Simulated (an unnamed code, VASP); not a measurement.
# ZnSe (Stilleite): VASP beside the unnamed code

One calculation is typed for both programs; each brings its own data sets. How far apart do they land? The cell is taken from a series of runs on this material, whose earlier steps may have relaxed, scaled, displaced or heated it; both programs get it as it stands.

Calculated with the unnamed code; plane waves, with VASP 6.6.1 beside it; PBE0 form with 5 % exact exchange.

## (1) The starting structure

The structure is cubic, space group F-43m (No. 216). Conventional cell: a = 5.668 Å, b = 5.668 Å, c = 5.668 Å, α = 90.00°, β = 90.00°, γ = 90.00°. Nearest to Zn lie 4 Se at 2.45 Å. Se has 4 Zn at 2.45 Å nearest. Farther neighbours and most contacts between anions are not listed.

## (2) VASP: G0W0 gap, PBE0 form with 5 % exact exchange

Quasiparticle shifts depend on high empty states and on the cores, so they are the hardest test of two PAW sets.

Lines of VASP's logs that name or quote its potential files are left out.

The run reads the wave functions of an earlier VASP run, which isn't shown here.

INCAR

```
SYSTEM = ZnSe
PREC = Accurate
ENCUT = 430
ISMEAR = 0
SIGMA = 0.01
LREAL = .FALSE.
LHFCALC = .TRUE.
AEXX = 0.05
GGA = PE
LASPH = .TRUE.
NBANDS = 208
PRECFOCK = Fast
ALGO = EVGW0
NELMGW = 1
ENCUTGW = 150
NOMEGA = 64
NBANDSGW = 24
LWAVE = .FALSE.
LCHARG = .FALSE.
```

POSCAR

```
ZnSe
1.0
    0.0000000000      2.8338000000      2.8338000000
    2.8338000000      0.0000000000      2.8338000000
    2.8338000000      2.8338000000      0.0000000000
Zn Se
1 1
Direct
    0.0000000000      0.0000000000      0.0000000000
    0.2500000000      0.2500000000      0.2500000000
```

KPOINTS

```
Automatic mesh
0
Gamma
6 6 6
0 0 0
```

PAW data sets: Zn_sv_GW and Se_GW (PBE family, release 64).

Run with:

```sh
$ mpirun -np 8 vasp_std
```

Numbers of over 12 decimals in the logs are rounded to 6 here.

Log:

```text
[banner, memory and clock lines left out]
running    8 mpi-ranks, on    1 nodes
 distrk:  each k-point on    8 cores,    1 groups
 distr:  one band on    1 cores,    8 groups

 POSCAR found type information on POSCAR ZnSe
 POSCAR found :  2 types and       2 ions
|                                                                             |
|           W    W    AA    RRRRR   N    N  II  N    N   GGGG   !!!           |
|           W    W   A  A   R    R  NN   N  II  NN   N  G    G  !!!           |
|           W    W  A    A  R    R  N N  N  II  N N  N  G       !!!           |
|           W WW W  AAAAAA  RRRRR   N  N N  II  N  N N  G  GGG   !            |
|           WW  WW  A    A  R   R   N   NN  II  N   NN  G    G                |
|           W    W  A    A  R    R  N    N  II  N    N   GGGG   !!!           |
|                                                                             |
|     For optimal performance we recommend to set                             |
|       NCORE = 2 up to number-of-cores-per-socket                            |
|     NCORE specifies how many cores store one orbital (NPAR=cpu/NCORE).      |
|     This setting can greatly improve the performance of VASP for DFT.       |
|     The default, NCORE=1 might be grossly inefficient on modern             |
|     multi-core architectures or massively parallel machines. Do your [...]  |
|     Unfortunately you need to use the default for GW and RPA                |
|     calculations (for HF NCORE is supported but not extensively tested      |
|     yet).                                                                   |
|                                                                             |

|                                                                             |
|           W    W    AA    RRRRR   N    N  II  N    N   GGGG   !!!           |
|           W    W   A  A   R    R  NN   N  II  NN   N  G    G  !!!           |
|           W    W  A    A  R    R  N N  N  II  N N  N  G       !!!           |
|           W WW W  AAAAAA  RRRRR   N  N N  II  N  N N  G  GGG   !            |
|           WW  WW  A    A  R   R   N   NN  II  N   NN  G    G                |
|           W    W  A    A  R    R  N    N  II  N    N   GGGG   !!!           |
|                                                                             |
|     The default for ENCUTGWSOFT is different in this version of VASP.       |
|     please manually set ENCUTGWSOFT =150 in the INCAR file.                 |
|                                                                             |

 LDA part: xc-table for (Slater+PW92), standard interpolation
 found WAVECAR, reading the header
 POSCAR, INCAR and KPOINTS ok, starting setup
 FFT: planning ... GRIDC
 FFT: planning ... GRID_SOFT
 FFT: planning ... GRID
 reading WAVECAR
 the WAVECAR file was read successfully
 initial charge from wavefunction

 The Fermi energy was updated, please check that it is located mid-gap
 values below the HOMO (VB) or above the LUMO (CB) will cause erroneous energies
 E-fermi :   3.1871

 calculate exact exchange contribution
 the WAVEDER file was read successfully
|                                                                             |
|           W    W    AA    RRRRR   N    N  II  N    N   GGGG   !!!           |
|           W    W   A  A   R    R  NN   N  II  NN   N  G    G  !!!           |
|           W    W  A    A  R    R  N N  N  II  N N  N  G       !!!           |
|           W WW W  AAAAAA  RRRRR   N  N N  II  N  N N  G  GGG   !            |
|           WW  WW  A    A  R   R   N   NN  II  N   NN  G    G                |
|           W    W  A    A  R    R  N    N  II  N    N   GGGG   !!!           |
|                                                                             |
|     Automatic setting of frequency mesh for GW failed. Frequency mesh       |
|     properly not suitable for determining QP energies. Consider             |
|     increasing number of kpoints.                                           |
|                                                                             |

energies w=
    0.000    0.000    1.365    0.000    2.727    0.000    4.084    0.000
    5.431    0.000    6.768    0.000    8.092    0.000    9.402    0.000
   10.695    0.000   11.972    0.000   13.232    0.000   14.475    0.000
   15.701    0.000   16.911    0.000   18.106    0.000   19.287    0.000
   20.455    0.000   21.612    0.000   22.760    0.000   23.901    0.000
   25.036    0.000   26.168    0.000   27.300    0.000   28.433    0.000
   29.570    0.000   30.714    0.000   31.868    0.000   33.035    0.000
   34.218    0.000   35.420    0.000   36.646    0.000   37.899    0.000
   39.184    0.000   40.505    0.000   41.868    0.000   43.280    0.000
   44.746    0.000   46.274    0.000   47.873    0.000   49.552    0.000
   51.322    0.000   53.196    0.000   55.189    0.000   57.317    0.000
   59.601    0.000   62.064    0.000   64.735    0.000   67.647    0.000
   70.843    0.000   74.372    0.000   78.296    0.000   82.693    0.000
   87.663    0.000   93.332    0.000   99.866    0.000  107.486    0.000
  116.493    0.000  127.306    0.000  140.529    0.000  157.065    0.000
  178.323    0.000  206.635    0.000  246.157    0.000  305.090    0.000
 responsefunction array rank=     200
 LDA part: xc-table for (Slater+PW92), standard interpolation

 allocating   8 responsefunctions rank=   200
 shmem allocating  64 responsefunctions rank=   200
 response function shared by NCSHMEM nodes    1
 Doing            8  frequencies on each core in blocks of           64
NQ=   1    0.0000    0.0000    0.0000,
|.........|.........|.........|.........|.........|.........|.........|.........
 performed       1254000 updates of chi_q(r,r)
 total number of BLAS operations        328.88 Gflops
NQ=   2    0.1667    0.0000    0.0000,
|.........|.........|.........|.........|.........|.........|.........|.........
 performed       3187000 updates of chi_q(r,r)
 total number of BLAS operations        786.56 Gflops
NQ=   3    0.3333    0.0000    0.0000,
|.........|.........|.........|.........|.........|.........|.........|.........
 performed       5120000 updates of chi_q(r,r)
 total number of BLAS operations       1321.76 Gflops
NQ=   4    0.5000    0.0000    0.0000,
|.........|.........|.........|.........|.........|.........|.........|.........
 performed       6814000 updates of chi_q(r,r)
 total number of BLAS operations       1760.89 Gflops
NQ=   5    0.1667    0.1667    0.0000,
|.........|.........|.........|.........|.........|.........|.........|.........
 performed       8747000 updates of chi_q(r,r)
 total number of BLAS operations       2267.71 Gflops
NQ=   6    0.3333    0.1667    0.0000,
|.........|.........|.........|.........|.........|.........|.........|.........
 performed      11539000 updates of chi_q(r,r)
 total number of BLAS operations       3074.15 Gflops
NQ=   7    0.5000    0.1667    0.0000,
|.........|.........|.........|.........|.........|.........|.........|.........
 performed      14331000 updates of chi_q(r,r)
 total number of BLAS operations       3880.60 Gflops
NQ=   8   -0.3333    0.1667    0.0000,
|.........|.........|.........|.........|.........|.........|.........|.........
 performed      17123000 updates of chi_q(r,r)
 total number of BLAS operations       4687.04 Gflops
NQ=   9   -0.1667    0.1667    0.0000,
|.........|.........|.........|.........|.........|.........|.........|.........
 performed      19595000 updates of chi_q(r,r)
 total number of BLAS operations       5356.83 Gflops
NQ=  10    0.3333    0.3333    0.0000,
|.........|.........|.........|.........|.........|.........|.........|.........
 performed      21528000 updates of chi_q(r,r)
 total number of BLAS operations       5939.06 Gflops
NQ=  11    0.5000    0.3333    0.0000,
|.........|.........|.........|.........|.........|.........|.........|.........
 performed      24320000 updates of chi_q(r,r)
 total number of BLAS operations       6762.58 Gflops
NQ=  12   -0.3333    0.3333    0.0000,
|.........|.........|.........|.........|.........|.........|.........|.........
 performed      26792000 updates of chi_q(r,r)
 total number of BLAS operations       7447.00 Gflops
NQ=  13    0.5000    0.5000    0.0000,
|.........|.........|.........|.........|.........|.........|.........|.........
 performed      28346000 updates of chi_q(r,r)
 total number of BLAS operations       7895.91 Gflops
NQ=  14    0.5000    0.3333    0.1667,
|.........|.........|.........|.........|.........|.........|.........|.........
 performed      31437000 updates of chi_q(r,r)
 total number of BLAS operations       8779.48 Gflops
NQ=  15   -0.3333    0.3333    0.1667,
|.........|.........|.........|.........|.........|.........|.........|.........
 performed      34369000 updates of chi_q(r,r)
 total number of BLAS operations       9662.32 Gflops
NQ=  16   -0.3333    0.5000    0.1667,
|.........|.........|.........|.........|.........|.........|.........|.........
 performed      36851000 updates of chi_q(r,r)
 total number of BLAS operations      10425.38 Gflops
 resolving degeneracies of screened two electron integrals

 calculate QP shifts <psi_nk| G(iteration)W_0 |psi_nk>: iteration 1
 entering main loop
```

Hardware: 8 MPI ranks of AMD EPYC 9R45 (Zen 5), shared host.

Parts of OUTCAR (step 2):

```text
ion  position               nearest neighbor table
   1  0.000  0.000  0.000-   2 2.45   2 2.45   2 2.45   2 2.45
   2  0.250  0.250  0.250-   1 2.45   1 2.45   1 2.45   1 2.45

  LATTYP: Found a face centered cubic cell.
 ALAT       =     5.6676000000

 Subroutine GETGRP returns: Found 24 space group operations
 (whereof 24 operations were pure point group operations)

The static configuration has the point symmetry T_d .

 Found     16 irreducible k-points:

   k-points           NKPTS =     16   k-points in BZ     NKDIM =    216   number of bands    NBANDS=    208

   dimension x,y,z NGX =    28 NGY =   28 NGZ =   28
   dimension x,y,z NGXF=    56 NGYF=   56 NGZF=   56

   ENCUT  =  430.0 eV  31.60 Ry    5.62 a.u.   6.78  6.78  6.78*2*pi/ulx,y,z

   NELECT =      26.0000    total number of electrons

  energy-cutoff  :      430.00
  volume of cell :       45.51
      direct lattice vectors                 reciprocal lattice vectors
     0.000000000  2.833800000  2.833800000    -0.176441527  0.176441527  0.176441527
     2.833800000  0.000000000  2.833800000     0.176441527 -0.176441527  0.176441527
     2.833800000  2.833800000  0.000000000     0.176441527  0.176441527 -0.176441527

 k-points in reciprocal lattice and weights: Automatic mesh
   0.00000000  0.00000000  0.00000000       0.005
   0.16666667  0.00000000  0.00000000       0.037
   0.33333333  0.00000000  0.00000000       0.037
   0.50000000  0.00000000  0.00000000       0.019
   0.16666667  0.16666667  0.00000000       0.028
   0.33333333  0.16666667  0.00000000       0.111
   0.50000000  0.16666667  0.00000000       0.111
  -0.33333333  0.16666667  0.00000000       0.111
  -0.16666667  0.16666667  0.00000000       0.056
[...]
-0.33333333  0.33333333  0.16666667       0.111
  -0.33333333  0.50000000  0.16666667       0.056

 E-fermi :   3.1871

 QP shifts <psi_nk| G(iteration)W_0 |psi_nk>: iteration 1
 for sc-GW calculations column KS-energies equals QP-energies in previous step
 and V_xc(KS)=  KS-energies - (<T + V_ion + V_H > + <T+V_H+V_ion>^1  + <V_x>^1)
 k-point   1 :       0.0000    0.0000    0.0000
  band No.  KS-energies  QP-energies   sigma(KS)   V_xc(KS)     V^pw_x(r,r')   Z            occupation Imag(sigma)
    ...
     10      -4.1408      -5.7456     -34.1250     -31.9019     -42.6628       0.7219       2.0000       0.8965
     11       2.3823       1.5752     -16.0306     -15.0155     -17.6840       0.7951       2.0000       0.3361
     12       2.3823       1.5752     -16.0306     -15.0155     -17.6840       0.7951       2.0000       0.3361
     13       2.3823       1.5752     -16.0306     -15.0155     -17.6840       0.7951       2.0000       0.3361
     14       3.9919       4.3843     -10.4045     -10.8847      -6.9641       0.8172       0.0000      -0.3100
     15       8.5484       8.9236      -9.7742     -10.2355      -5.7215       0.8133       0.0000      -0.4647
     16       8.5484       8.9236      -9.7742     -10.2355      -5.7215       0.8133       0.0000      -0.4647
     17       8.5484       8.9236      -9.7742     -10.2355      -5.7215       0.8133       0.0000      -0.4647
    ...

 k-point   2 :       0.1667    0.0000    0.0000
  band No.  KS-energies  QP-energies   sigma(KS)   V_xc(KS)     V^pw_x(r,r')   Z            occupation Imag(sigma)
    ...
     10      -4.1426      -5.7463     -34.1122     -31.8893     -42.6500       0.7215       2.0000       0.8973
     11       0.4558      -0.3969     -15.4333     -14.3562     -17.3675       0.7917       2.0000       0.4226
     12       2.1260       1.2995     -15.7539     -14.7137     -17.4299       0.7946       2.0000       0.3478
     13       2.1260       1.2995     -15.7539     -14.7137     -17.4299       0.7946       2.0000       0.3478
     14       5.2609       5.6434     -10.7274     -11.1982      -7.2107       0.8125       0.0000      -0.3403
     15       8.6109       8.9617      -9.9067     -10.3383      -5.8784       0.8130       0.0000      -0.4777
     16       8.9568       9.3522      -9.8998     -10.3866      -5.7647       0.8121       0.0000      -0.4894
     17       8.9568       9.3522      -9.8998     -10.3866      -5.7647       0.8121       0.0000      -0.4894
    ...

 k-point   3 :       0.3333    0.0000    0.0000
  band No.  KS-energies  QP-energies   sigma(KS)   V_xc(KS)     V^pw_x(r,r')   Z            occupation Imag(sigma)
    ...
     10      -4.1350      -5.7388     -34.1509     -31.9295     -42.7015       0.7220       2.0000       0.8993
     11      -1.7637      -2.8242     -15.6758     -14.3175     -18.5834       0.7808       2.0000       0.6392
     12       1.6909       0.8294     -15.3168     -14.2308     -17.0473       0.7933       2.0000       0.3714
     13       1.6909       0.8294     -15.3168     -14.2308     -17.0473       0.7933       2.0000       0.3714
     14       5.4004       5.8007     -10.3333     -10.8244      -6.6801       0.8151       0.0000      -0.3581
     15       9.2253       9.6045      -9.8052     -10.2722      -5.6970       0.8119       0.0000      -0.5012
     16       9.2253       9.6045      -9.8052     -10.2722      -5.6970       0.8119       0.0000      -0.5012
     17      10.3268      10.7048      -9.6947     -10.1622      -5.2385       0.8085       0.0000      -0.6233
    ...

 k-point   4 :       0.5000    0.0000    0.0000
  band No.  KS-energies  QP-energies   sigma(KS)   V_xc(KS)     V^pw_x(r,r')   Z            occupation Imag(sigma)
    ...
     10      -3.9777      -5.5602     -33.8385     -31.6582     -42.3056       0.7258       2.0000       0.9117
     11      -2.9303      -4.0276     -12.6552     -11.2556     -15.2447       0.7840       2.0000       0.7567
     12       1.5002       0.6252     -15.1174     -14.0123     -16.8690       0.7918       2.0000       0.3820
     13       1.5002       0.6252     -15.1174     -14.0123     -16.8690       0.7918       2.0000       0.3820
     14       5.2608       5.6522     -10.3785     -10.8585      -6.7720       0.8154       0.0000      -0.3518
     15       9.1242       9.4800      -9.7062     -10.1436      -5.6791       0.8135       0.0000      -0.4907
     16       9.1242       9.4800      -9.7062     -10.1436      -5.6791       0.8135       0.0000      -0.4907
     17      11.3200      11.5455      -8.4821      -8.7601      -3.9359       0.8114       0.0000      -0.6937
    ...

[... 4 further parts left out ...]
```

## A fault in the set-up: too few frequencies

The log of VASP's run of step 2 flags a fault:

```text
 -----------------------------------------------------------------------------
|                                                                             |
|           W    W    AA    RRRRR   N    N  II  N    N   GGGG   !!!           |
|           W    W   A  A   R    R  NN   N  II  NN   N  G    G  !!!           |
|           W    W  A    A  R    R  N N  N  II  N N  N  G       !!!           |
|           W WW W  AAAAAA  RRRRR   N  N N  II  N  N N  G  GGG   !            |
|           WW  WW  A    A  R   R   N   NN  II  N   NN  G    G                |
|           W    W  A    A  R    R  N    N  II  N    N   GGGG   !!!           |
|                                                                             |
|     Automatic setting of frequency mesh for GW failed. Frequency mesh       |
|     properly not suitable for determining QP energies. Consider             |
|     increasing number of kpoints.                                           |
|                                                                             |
 -----------------------------------------------------------------------------
```

With NOMEGA = 64 and the range left to VASP, the grid reaches 305 eV, and near 10 eV its points lie 1.29 eV apart. Its first step, 1.36 eV, is too large beside a starting gap of 1.61 eV. The warning suggests more k points, but the grid itself can be refined on the same mesh. A coarse grid also brings a wide broadening, because the default CSHIFT goes as OMEGAMAX/NOMEGA, and that shifts the quasiparticle levels.

The cure is more frequencies, with the end of the grid's dense part (OMEGAMAX) set by hand. CSHIFT is fixed as well, or the broadening would change with every grid. After a fresh ground state and empty bands, the GW step runs with these changes:

```diff
-NOMEGA = 64
+NOMEGA = 384
+MAXMEM = 1400
+OMEGAMAX = 30
+CSHIFT = 0.2
```

MAXMEM only caps each rank's memory. Started by `mpirun -np 16 vasp_std`, it gives these band edges in OUTCAR:

```text
 k-point   1 :       0.0000    0.0000    0.0000
  band No.  KS-energies  QP-energies   sigma(KS)   V_xc(KS)     V^pw_x(r,r')   Z            occupation Imag(sigma)
    ...
     13       2.3823       1.7093     -15.8858     -15.0155     -17.6840       0.7733       2.0000       0.0294
     14       3.9919       4.2145     -10.6064     -10.8847      -6.9641       0.7998       0.0000      -0.0357
```

One finer run alone wouldn't show convergence, so it is part of a series:

| run | NOMEGA | OMEGAMAX (eV) | CSHIFT (eV) | spacing near 10 eV (eV) | grid warning | gap (eV) |
| --- | --- | --- | --- | --- | --- | --- |
| first run | 64 | default | default | 1.29 | yes | 2.809 |
| the same again | 64 | default | default | 1.29 | yes | 2.809 |
| test | 192 | 30 | 0.4 | 0.30 | no | 2.521 |
| test | 192 | 30 | 0.2 | 0.30 | no | 2.505 |
| rerun | 384 | 30 | 0.2 | 0.15 | no | 2.505 |

Doubling the grid from 192 to 384 points moves the gap by under 1 meV, and the warning is gone. Halving the broadening from 0.4 to 0.2 eV moves it by 16 meV. That leaves about 0.02 eV of doubt from the frequency integration. The first run was on 8 MPI ranks of AMD EPYC 9R45 (Zen 5), shared host. The new runs used another build of VASP 6.6.1, on 16 MPI ranks of AMD EPYC (Zen 5) in a virtual machine, shared host.

The quasiparticle gap on this mesh is 2.51 eV, not 2.81 eV: the first grid put it 0.30 eV (12 %) too high. Anything else that rests on VASP's first quasiparticle levels still carries the first grid's error. Convergence in the bands, the response cutoff and the k mesh is a separate matter, which this test doesn't settle.

(Continued in part 2 of 2.)

[Lines on the potential files, build, host, timing and source positions are cut from VASP's logs without a mark.]

[Logs are printed without paths, hosts, clocks, repeated set-up lines and the standing remarks that a program may print on its own settings, such as how far it seeks lower states.]

[Hosts, paths, dates, database ids (printed as entryN), source tags and the programs' standing remarks are cut or masked in the printed files.]

[VASP runs that did not converge can be left out without a line of their own.]
